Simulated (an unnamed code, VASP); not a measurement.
## MoF6 in two plane-wave programs

Aim: how closely do two programs agree when they are given the same cell, functional and k mesh? The cell is taken from a series of runs on this material, whose earlier steps may have relaxed, scaled, displaced or heated it; both programs get it as it stands.

Calculated with the unnamed code; plane waves, with VASP 6.6.1 beside it; G0W0 gap at LDA.

## 1. Starting point

Symmetry: Im-3m, No. 229, cubic system. The conventional cell has a = 6.335 Å, b = 6.335 Å, c = 6.335 Å, α = 90.00°, β = 90.00°, γ = 90.00°. Nearest to Mo lie 6 F at 1.83 Å. F has 1 Mo at 1.83 Å nearest. Farther neighbours and most contacts between anions are not listed.

Structure file:

```xyz
7
Lattice="-3.1673 3.1673 3.1673 3.1673 -3.1673 3.1673 3.1673 3.1673 -3.1673" Properties=species:S:1:pos:R:3 pbc="T T T"
Mo    0.0000    0.0000    0.0000
F     0.0000    0.0000    4.5019
F     0.0000    0.0000    1.8328
F     1.8328    0.0000    0.0000
F     4.5019    0.0000    0.0000
F     0.0000    4.5019    0.0000
F     0.0000    1.8328    0.0000
```

## 2. VASP: G0W0 gap, LDA

Quasiparticle shifts depend on high empty states and on the cores, so they are the hardest test of two PAW sets.

Lines of VASP's logs that name or quote its potential files are left out.

The run reads the wave functions of an earlier VASP run, which isn't shown here.

Contents of INCAR:

```
SYSTEM = MoF6
PREC = Accurate
ENCUT = 520
ISMEAR = 0
SIGMA = 0.01
LREAL = .FALSE.
GGA = CA
NBANDS = 112
LASPH = .TRUE.
ALGO = EVGW0
NELMGW = 1
ENCUTGW = 114.29
NOMEGA = 64
PRECFOCK = Fast
NBANDSGW = 36
LWAVE = .FALSE.
LCHARG = .FALSE.
```

Contents of POSCAR:

```
MoF6
1.0
   -3.1673432161      3.1673432161      3.1673432161
    3.1673432161     -3.1673432161      3.1673432161
    3.1673432161      3.1673432161     -3.1673432161
Mo F
1 6
Direct
    0.0000000000      0.0000000000      0.0000000000
    0.7106712200      0.7106712200      0.0000000000
    0.2893287800      0.2893287800      0.0000000000
    0.0000000000      0.2893287800      0.2893287800
    0.0000000000      0.7106712200      0.7106712200
    0.7106712200      0.0000000000      0.7106712200
    0.2893287800      0.0000000000      0.2893287800
```

Contents of KPOINTS:

```
Automatic mesh
0
Gamma
2 2 2
0 0 0
```

The projector-augmented-wave data sets are Mo_sv_GW and F_GW (LDA family, release 64).

Started as:

```bash
$ export OMP_NUM_THREADS=6
$ mpirun -np 1 vasp_std
```

Numbers of over 12 decimals in the logs are rounded to 6 here.

Output:

```text
[banner, memory and clock lines left out]
running    1 mpi-ranks, on    1 nodes
 distrk:  each k-point on    1 cores,    1 groups
 distr:  one band on    1 cores,    1 groups
 Offloading initialized ...    1 GPUs detected
 POSCAR found type information on POSCAR MoF
 POSCAR found :  2 types and       7 ions
|                                                                             |
|           W    W    AA    RRRRR   N    N  II  N    N   GGGG   !!!           |
|           W    W   A  A   R    R  NN   N  II  NN   N  G    G  !!!           |
|           W    W  A    A  R    R  N N  N  II  N N  N  G       !!!           |
|           W WW W  AAAAAA  RRRRR   N  N N  II  N  N N  G  GGG   !            |
|           WW  WW  A    A  R   R   N   NN  II  N   NN  G    G                |
|           W    W  A    A  R    R  N    N  II  N    N   GGGG   !!!           |
|                                                                             |
|     The default for ENCUTGWSOFT is different in this version of VASP.       |
|     please manually set ENCUTGWSOFT =114.29 in the INCAR file.              |
|                                                                             |

 LDA part: xc-table for (Slater(with rela. corr.)+CA(PZ))
 , standard interpolation
 found WAVECAR, reading the header
 POSCAR, INCAR and KPOINTS ok, starting setup
 FFT: planning ... GRIDC
 FFT: planning ... GRID_SOFT
 FFT: planning ... GRID
 reading WAVECAR
 the WAVECAR file was read successfully
 initial charge from wavefunction

 The Fermi energy was updated, please check that it is located mid-gap
 values below the HOMO (VB) or above the LUMO (CB) will cause erroneous energies
 E-fermi :  -2.7022

 calculate exact exchange contribution
 the WAVEDER file was read successfully
energies w=
    0.000    0.000    1.552    0.000    3.100    0.000    4.642    0.000
    6.174    0.000    7.693    0.000    9.198    0.000   10.686    0.000
   12.155    0.000   13.605    0.000   15.036    0.000   16.447    0.000
[... 5 lines left out ...]
   44.572    0.000   46.087    0.000   47.652    0.000   49.274    0.000
   50.962    0.000   52.723    0.000   54.569    0.000   56.511    0.000
   58.562    0.000   60.737    0.000   63.055    0.000   65.537    0.000
   68.206    0.000   71.093    0.000   74.233    0.000   77.666    0.000
   81.447    0.000   85.637    0.000   90.316    0.000   95.584    0.000
  101.567    0.000  108.431    0.000  116.393    0.000  125.748    0.000
  136.901    0.000  150.427    0.000  167.172    0.000  188.431    0.000
  216.290    0.000  254.341    0.000  309.346    0.000  395.710    0.000
 responsefunction array rank=     370
 LDA part: xc-table for (Slater(with rela. corr.)+CA(PZ))
 , standard interpolation

 allocating  64 responsefunctions rank=   370
 shmem allocating  64 responsefunctions rank=   370
 response function shared by NCSHMEM nodes    1
 Doing            64  frequencies on each core in blocks of            64
NQ=   1    0.0000    0.0000    0.0000,
|.........|.........|.........|.........|.........|.........|.........|.........
 performed         61000 updates of chi_q(r,r)
 total number of BLAS operations         67.34 Gflops
NQ=   2    0.5000    0.0000    0.0000,
|.........|.........|.........|.........|.........|.........|.........|.........
 performed        147000 updates of chi_q(r,r)
 total number of BLAS operations        146.89 Gflops
NQ=   3    0.5000    0.5000    0.5000,
|.........|.........|.........|.........|.........|.........|.........|.........
 performed        208000 updates of chi_q(r,r)
 total number of BLAS operations        214.60 Gflops
 resolving degeneracies of screened two electron integrals

 calculate QP shifts <psi_nk| G(iteration)W_0 |psi_nk>: iteration 1
 entering main loop
```

Hardware: 1 × NVIDIA H100 80GB HBM3 (shared with other runs) with 1 MPI rank × 6 threads of AMD EPYC 7R13 (Zen 3), shared host.

From OUTCAR (step 2):

```text
ion  position               nearest neighbor table
   1  0.000  0.000  0.000-   2 1.83   3 1.83   4 1.83   5 1.83   6 1.83   7 1.83
   2  0.711  0.711  0.000-   1 1.83
   3  0.289  0.289  0.000-   1 1.83
   4  0.000  0.289  0.289-   1 1.83
   5  0.000  0.711  0.711-   1 1.83
   6  0.711  0.000  0.711-   1 1.83
   7  0.289  0.000  0.289-   1 1.83

  LATTYP: Found a body centered cubic cell.
 ALAT       =     6.3346864322

 Subroutine GETGRP returns: Found 48 space group operations
 (whereof 48 operations were pure point group operations)

The static configuration has the point symmetry O_h .

 Found      3 irreducible k-points:

   k-points           NKPTS =      3   k-points in BZ     NKDIM =      8   number of bands    NBANDS=    112

   dimension x,y,z NGX =    42 NGY =   42 NGZ =   42
   dimension x,y,z NGXF=    84 NGYF=   84 NGZF=   84

   ENCUT  =  520.0 eV  38.22 Ry    6.18 a.u.  10.20 10.20 10.20*2*pi/ulx,y,z

   NELECT =      56.0000    total number of electrons

  energy-cutoff  :      520.00
  volume of cell :      127.10
      direct lattice vectors                 reciprocal lattice vectors
    -3.167343216  3.167343216  3.167343216     0.000000000  0.157861010  0.157861010
     3.167343216 -3.167343216  3.167343216     0.157861010  0.000000000  0.157861010
     3.167343216  3.167343216 -3.167343216     0.157861010  0.157861010  0.000000000

 k-points in reciprocal lattice and weights: Automatic mesh
   0.00000000  0.00000000  0.00000000       0.125
   0.50000000  0.00000000  0.00000000       0.750
   0.50000000  0.50000000  0.50000000       0.125

 E-fermi :  -2.7022

 QP shifts <psi_nk| G(iteration)W_0 |psi_nk>: iteration 1
 for sc-GW calculations column KS-energies equals QP-energies in previous step
 and V_xc(KS)=  KS-energies - (<T + V_ion + V_H > + <T+V_H+V_ion>^1  + <V_x>^1)
 k-point   1 :       0.0000    0.0000    0.0000
  band No.  KS-energies  QP-energies   sigma(KS)   V_xc(KS)     V^pw_x(r,r')   Z            occupation Imag(sigma)
    ...
     25      -5.2123      -6.6215     -25.2743     -23.3815     -30.5843       0.7445       2.0000       0.3247
     26      -4.8426      -6.2373     -24.8854     -22.9619     -30.3941       0.7251       2.0000       0.3439
     27      -4.8426      -6.2373     -24.8854     -22.9619     -30.3941       0.7251       2.0000       0.3439
     28      -4.8426      -6.2373     -24.8854     -22.9619     -30.3941       0.7251       2.0000       0.3439
     29      -0.4456       2.6829     -16.9298     -20.9006     -14.9652       0.7879       0.0000      -0.1418
     30      -0.4456       2.6829     -16.9298     -20.9006     -14.9652       0.7879       0.0000      -0.1418
     31      -0.4456       2.6829     -16.9298     -20.9006     -14.9652       0.7879       0.0000      -0.1418
     32       3.9937       5.6731      -5.7393      -7.6640      -3.2736       0.8726       0.0000      -0.1337
    ...

 k-point   2 :       0.5000    0.0000    0.0000
  band No.  KS-energies  QP-energies   sigma(KS)   V_xc(KS)     V^pw_x(r,r')   Z            occupation Imag(sigma)
    ...
     25      -5.2357      -6.6514     -25.2344     -23.3339     -30.5270       0.7449       2.0000       0.3232
     26      -5.0034      -6.4139     -24.5594     -22.6029     -30.0600       0.7209       2.0000       0.3526
     27      -4.9405      -6.3425     -24.6641     -22.7247     -30.1587       0.7228       2.0000       0.3486
     28      -4.9219      -6.3274     -24.7368     -22.7943     -30.2431       0.7235       2.0000       0.3481
     29      -0.5611       2.5431     -16.5570     -20.4797     -14.5388       0.7914       0.0000      -0.1396
     30      -0.5611       2.5431     -16.5570     -20.4797     -14.5388       0.7914       0.0000      -0.1396
     31      -0.4350       2.6725     -17.0481     -21.0151     -15.1428       0.7833       0.0000      -0.1398
     32       4.0931       7.5346     -17.1366     -21.4233     -14.5992       0.8028       0.0000      -0.1850
    ...

 k-point   3 :       0.5000    0.5000    0.5000
  band No.  KS-energies  QP-energies   sigma(KS)   V_xc(KS)     V^pw_x(r,r')   Z            occupation Imag(sigma)
    ...
     25      -5.2928      -6.7186     -25.2471     -23.3357     -30.5203       0.7459       2.0000       0.3202
     26      -4.8792      -6.2777     -24.8032     -22.8707     -30.3091       0.7237       2.0000       0.3458
     27      -4.8792      -6.2777     -24.8032     -22.8707     -30.3091       0.7237       2.0000       0.3458
     28      -4.8792      -6.2777     -24.8032     -22.8707     -30.3091       0.7237       2.0000       0.3458
     29      -0.4455       2.6716     -16.9697     -20.9327     -15.0398       0.7866       0.0000      -0.1405
     30      -0.4455       2.6716     -16.9697     -20.9327     -15.0398       0.7866       0.0000      -0.1405
     31      -0.4455       2.6716     -16.9697     -20.9327     -15.0398       0.7866       0.0000      -0.1405
     32       3.8114       7.1808     -16.4463     -20.5978     -13.8671       0.8116       0.0000      -0.1781
    ...
```

## 3. The unnamed code: G0W0 gap, LDA

The unnamed code runs on its default PAW (the set named soft_2) files.

The same cell, functional (in two slightly different forms) and mesh now go to the unnamed code, which takes its cutoff from its data sets.

Contents of input.yaml:

```yaml
crystal:
  lattice:
    - [-3.1673432161, 3.1673432161, 3.1673432161]
    - [3.1673432161, -3.1673432161, 3.1673432161]
    - [3.1673432161, 3.1673432161, -3.1673432161]
  atoms:
    - { symbol: Mo, position: [0.0, 0.0, 0.0] }
    - { symbol: F, position: [0.71067122, 0.71067122, 0.0] }
    - { symbol: F, position: [0.28932878, 0.28932878, 0.0] }
    - { symbol: F, position: [0.0, 0.28932878, 0.28932878] }
    - { symbol: F, position: [0.0, 0.71067122, 0.71067122] }
    - { symbol: F, position: [0.71067122, 0.0, 0.71067122] }
    - { symbol: F, position: [0.28932878, 0.0, 0.28932878] }
kpoints:
  mp_grid: { grid: [2, 2, 2] }
hamiltonian:
  xc: lda
scf:
  occupations: { method: fixed }
gw:
  n_empty_bands: 84
  ecut_chi: 114.29
  qp_bands: [v2, c2]
  qp_kpoints: [[0.0, 0.0, 0.0], [0.5, 0.0, 0.0]]
  screening: { model: contour_deformation }
```

Started as:

```bash
$ dft run input.yaml --threads 4 --pin off --max-ram 5529MiB --backend cpu --events-out ev --progress --plain --runs-dir out
```

Output:

```text
Engine: dft, aarch64-unknown-linux-gnu
Pseudopotentials: kind: paw
Pseudopotential: Mo, paw, valence charge 14, recommended cutoff 420 eV (normal), Mo.paw
Pseudopotential: F, paw, valence charge 7, recommended cutoff 420 eV (normal), F.paw
Functional definition: SPW92
  exchange = slater_x
  correlation = pw_c
Crystal: 7 atoms, lattice volume = 127.100 Å³
Basis set: ecut = 420 eV, 2491 PW (Γ)
Bands: 35, of which v1, the nominal top of the filled ones, is band 28 counted from 1 (27 counted from 0)
Symmetry: 48 space group operations
Space group: Im-3m (ITA 229), of the structure as read, at distance tolerance 5.0e-5 Å
k-points: 3 of 8
Non-local potential: Mo, projectors of the file, l = 0: 3, l = 1: 2, l = 2: 2, l = 3: 1
Non-local potential: F, projectors of the file, l = 0: 2, l = 1: 2, l = 2: 1
PAW form: soft (Blöchl's): semilocal exchange-correlation on the pseudo side does not see the compensation charge
PAW frozen core: Mo, regenerated for the run's functional, and the local potential with it (the file was generated under x = pbe(κ = 0.804, μ = 0.219515), c = pbe(β = 0.066725))
PAW frozen core: F, regenerated for the run's functional, and the local potential with it (the file was generated under x = pbe(κ = 0.804, μ = 0.219515), c = pbe(β = 0.066725))
PAW one-centre angular grid: Mo, 590 points (default); XC on 64 Gauss nodes
PAW one-centre angular grid: F, 110 points (default); XC on 64 Gauss nodes
Initial density: superposition of atomic densities (neutral atoms: chi_scale 0, normalization atom), corrected by the library's trained network
Initial wavefunctions: pseudopotential atomic-orbital guess
Functional: x = slater, c = lda
SCF iter   1: F=—  HF=-9605.672335 eV  |F-HF|=—  |Δ(HF+E_count)|=         —  Δρ=1.42e-2  dr2=1.66e-1  ethr=1.77e-3  ⟨swp⟩=4.0  Hψ=375  notcnv=0  defer=11
preconditioner: auto → Resta (q_TF=auto, 2.380 Å⁻¹)  ε∞=3.8  [insulator: Δε(μ)=4.198 eV  Ē_g=13.666 eV  n_scr=18 (ndim 8)  ℏωp=22.8 eV  f_vac=0.394  ε∞_Penn≈3.8]
SCF iter   2: F=—  HF=-9605.633305 eV  |F-HF|=—  |Δ(HF+E_count)|=   3.90e-2  Δρ=5.20e-3  dr2=4.20e-2  ethr=2.97e-4  ⟨swp⟩=2.3  Hψ=195  notcnv=0  defer=12
SCF iter   3: F=—  HF=-9605.626122 eV  |F-HF|=—  |Δ(HF+E_count)|=   7.18e-3  Δρ=2.28e-3  dr2=5.32e-3  ethr=7.50e-5  ⟨swp⟩=3.0  Hψ=180  notcnv=0  defer=13
SCF iter   4: F=—  HF=-9605.624921 eV  |F-HF|=—  |Δ(HF+E_count)|=   1.20e-3  Δρ=7.68e-4  dr2=7.22e-4  ethr=9.49e-6  ⟨swp⟩=2.0  Hψ=138  notcnv=0  defer=13
SCF iter   5: F=—  HF=-9605.624833 eV  |F-HF|=—  |Δ(HF+E_count)|=   8.78e-5  Δρ=1.15e-4  dr2=3.10e-5  ethr=1.29e-6  ⟨swp⟩=3.0  Hψ=177  notcnv=0  defer=6
SCF iter   6: F=—  HF=-9605.624848 eV  |F-HF|=—  |Δ(HF+E_count)|=   1.41e-5  Δρ=2.87e-5  dr2=6.25e-7  ethr=5.53e-8  ⟨swp⟩=2.3  Hψ=159  notcnv=0  defer=5
SCF iter   7: F=-9605.624848 eV  HF=-9605.624848 eV  |F-HF|=4.60e-8  |Δ(HF+E_count)|=   5.20e-7  Δρ=4.73e-6  dr2=2.11e-8  ethr=1.79e-10  ⟨swp⟩=9.3  Hψ=351  notcnv=0
SCF 1 converged in 7 iterations: F = -9605.624848 eV  dr2 = 2.11e-8
  greatest PAW one-centre occupation: 0.999 electrons in one spin orbital (limit 2), on the Mo atom at site 0 (counted from 0), in its partial waves of l = 0
NSCF: frozen V_eff on 3 k-points
G₀W₀ screening: q 1/3
[... further progress lines ...]
NSCF: frozen V_eff on 1 k-points
SCF converged after 7 iterations
Free energy (F): -9605.624848 eV
Harris-Foulkes:  -9605.624848 eV  (|F-HF|=4.60e-8)
Internal energy: -9605.624848 eV  (E = F + TS)
E sigma→0 (E₀):  -9605.624848 eV
Fermi energy:    -2.985471 eV
--- Per-component energies (eV) ---
  E_band       = -787.358816
  E_kinetic    = 1656.169900
  E_local      = -6932.412261  (includes V_loc(G=0)·N_el)
  E_nonlocal   = 594.156711
  E_hartree    = 2630.842989
  E_xc         = -642.508332
  E_vxc        = -824.084715  (∫ρ·V_xc dr)
  E_paw        = -4209.242897  (= ΣΔE_a)
  E_vpaw       = -542.888483  (= ΣTr[D̂ρ^β])
  E_aug_tail   = 0.012203  (compensation charges beyond the density's cutoff)
  E_ewald      = -2703.795488
  E_core_change = 1.152327  (= ΣΔE_core)
  E_smearing   = -0.000000  (= −TS)
  E_closure    = -0.000000  (closes the sum)
  Σ components = -9605.624848   (vs F -9605.624848, Δ=0.00e0)
--- Band table (eV) ---
  k-point 0: bands = [... 24 lower, -3.3560, -2.9855, -2.9855, -2.9855, 1.4253, 1.4253, 1.4253, 5.8584, ... 3 higher]
  k-point 1: bands = [... 24 lower, -3.3805, -3.1476, -3.0840, -3.0657, 1.3095, 1.3096, 1.4358, 5.9778, ... 3 higher]
  k-point 2: bands = [... 24 lower, -3.4403, -3.0233, -3.0233, -3.0233, 1.4249, 1.4249, 1.4249, 5.6967, ... 3 higher]
--- G₀W₀: contour deformation, 5 samples at zero and on the imaginary axis and 0 off it, 8 q-points, 84 empty bands' worth ---
  eigenvalues of the whole cell's RPA ε∞ on this k-mesh (on a slab, of 1 + 4πα/V) = 1.9781, 1.9781, 1.9781; static W/v taken at q = 0 is 0.505525
  bands read: the sum over 112 bands ends inside a degenerate multiplet in 1 slot, whose members it reads at an even weight; the widest, k=0: bands 111 to 113 (counted from 1) at 2/3 each
  `?` marks the rows in doubt; gw_qp.tsv's column doubts and the gw_qp event give each row's grounds
    ik  band        ε_KS         Σx   Σc(E_QP)       V_xc       Z   E_QP_lin       E_QP  E_QP is
     0    27     -2.9855   -31.8035     6.1564   -24.3748  0.7292    -4.2936    -4.2578  root
     0    28     -2.9855   -31.8035     6.1564   -24.3748  0.7292    -4.2936    -4.2578  root
     0    29      1.4253   -18.3124    -2.8733   -24.2856  0.7977     4.6521     4.5251  root ?
     0    30      1.4253   -18.3124    -2.8733   -24.2856  0.7977     4.6521     4.5251  root ?
     1    27     -3.0840   -31.5498     6.1484   -24.1176  0.7285    -4.4052    -4.3679  root
     1    28     -3.0657   -31.6352     6.1604   -24.1920  0.7285    -4.3856    -4.3484  root
     1    29      1.3095   -17.8589    -2.8874   -23.8204  0.8007     4.5037     4.3836  root ?
     1    30      1.3096   -17.8315    -2.9165   -23.8262  0.8007     4.5091     4.3878  root ?
```

The job ended after 4 s (4 threads of Arm Neoverse N1, shared host; peak memory 0.4 GiB).

The column dr2 measures how far the density is from self-consistency, as an energy; F and HF (Harris–Foulkes) agree once it is small.

## 4. Comparison

Known differences besides the potentials themselves: the two LDA forms differ slightly; fixed occupations in the unnamed code, narrow Gaussian smearing in VASP; the cutoff is 420 eV in the unnamed code and 520 eV in VASP; VASP's log shows a relativistic correction to its local exchange, the unnamed code's none; the unnamed code integrates over frequency by contour deformation, VASP on a grid of NOMEGA points; the unnamed code's G0W0 levels solve the quasiparticle equation, VASP's are linearised. Total energies have different zeros and are not compared.

The two programs side by side:

```csv
quantity,unnamed code,VASP,difference
G0W0 gap on the mesh (eV),8.64,8.78,-0.14
Kohn-Sham gap under it (eV),4.29,4.28,+0.01
```

## 5. What came out

```yaml
difference_in_g0w0_gap_on_the_mesh_g0w0_gap_lda: -0.14 eV
```

**Reading.** The difference in G0W0 gap on the mesh is -0.14 eV (G0W0 gap, LDA). Such differences can come from data sets, numerical settings and the points named under the comparisons, not from the functional's error against experiment.

## Rerun on a finer frequency grid

One setting of VASP's run of step 2 needs a second look, although the log doesn't warn of it: the frequency grid. The input set NOMEGA = 64 and nothing else about the grid, which reaches 396 eV with a spacing of 1.49 eV near 10 eV. A coarse grid also brings a wide broadening, because the default CSHIFT goes as OMEGAMAX/NOMEGA, and that shifts the quasiparticle levels.

The cure is more frequencies, with the end of the grid's dense part (OMEGAMAX) set by hand. CSHIFT is fixed as well, or the broadening would change with every grid. After a fresh ground state and empty bands, the GW step runs with these changes:

```diff
-NOMEGA = 64
+NOMEGA = 1536
+MAXMEM = 1400
+OMEGAMAX = 30
+CSHIFT = 0.2
```

MAXMEM only caps each rank's memory. Started by `mpirun -np 16 vasp_std`, it gives these band edges in OUTCAR:

```text
 k-point   1 :       0.0000    0.0000    0.0000
  band No.  KS-energies  QP-energies   sigma(KS)   V_xc(KS)     V^pw_x(r,r')   Z            occupation Imag(sigma)
    ...
     28      -4.8426      -6.1852     -24.8147     -22.9620     -30.3941       0.7247       2.0000       0.0650
    ...
 k-point   2 :       0.5000    0.0000    0.0000
  band No.  KS-energies  QP-energies   sigma(KS)   V_xc(KS)     V^pw_x(r,r')   Z            occupation Imag(sigma)
    ...
     29      -0.5610       2.5561     -16.5640     -20.4793     -14.5387       0.7962       0.0000      -0.0244
```

One finer run alone wouldn't show convergence, so it is part of a series:

| run | NOMEGA | OMEGAMAX (eV) | CSHIFT (eV) | spacing near 10 eV (eV) | gap (eV) |
| --- | --- | --- | --- | --- | --- |
| first run | 64 | default | default | 1.49 | 8.780 |
| the same again | 64 | default | default | 1.49 | 8.780 |
| test | 768 | 30 | 0.4 | 0.08 | 8.742 |
| test | 768 | 30 | 0.2 | 0.08 | 8.741 |
| rerun | 1536 | 30 | 0.2 | 0.04 | 8.741 |

Doubling the grid from 768 to 1536 points moves the gap by under 1 meV. Halving the broadening from 0.4 to 0.2 eV moves it by 1 meV. The rerun is thus converged in the frequency integration to about 0.02 eV. The first run was on 1 × NVIDIA H100 80GB HBM3 (shared with other runs) with 1 MPI rank × 6 threads of AMD EPYC 7R13 (Zen 3), shared host. The new runs used another build of VASP 6.6.1, on 16 MPI ranks of AMD EPYC (Zen 4) in a virtual machine, shared host.

The quasiparticle gap on this mesh is 8.74 eV, not 8.78 eV: the first grid put it 0.04 eV too high. The GW correction to the starting gap is +4.46 eV in place of +4.50 eV. The smallest direct gap goes from 8.87 to 8.83 eV. Anything else that rests on VASP's first quasiparticle levels still carries the first grid's error. Convergence in the bands, the response cutoff and the k mesh is a separate matter, which this test doesn't settle.

Beside the unnamed code, whose run is unchanged:

| quantity (eV) | unnamed code | VASP, first | VASP, rerun | difference, first | difference, rerun |
| --- | --- | --- | --- | --- | --- |
| G0W0 gap | 8.64 | 8.78 | 8.74 | -0.14 | -0.10 |

The two programs' G0W0 gaps were 0.14 eV apart, and now are 0.10 eV apart. Part of the first difference came from VASP's frequency grid.

[Lines on the potential files, build, host, timing and source positions are cut from VASP's logs without a mark.]

[Logs are printed without paths, hosts, clocks, repeated set-up lines and the standing remarks that a program may print on its own settings, such as how far it seeks lower states.]

[Hosts, paths, dates, database ids (printed as entryN), source tags and the programs' standing remarks are cut or masked in the printed files.]
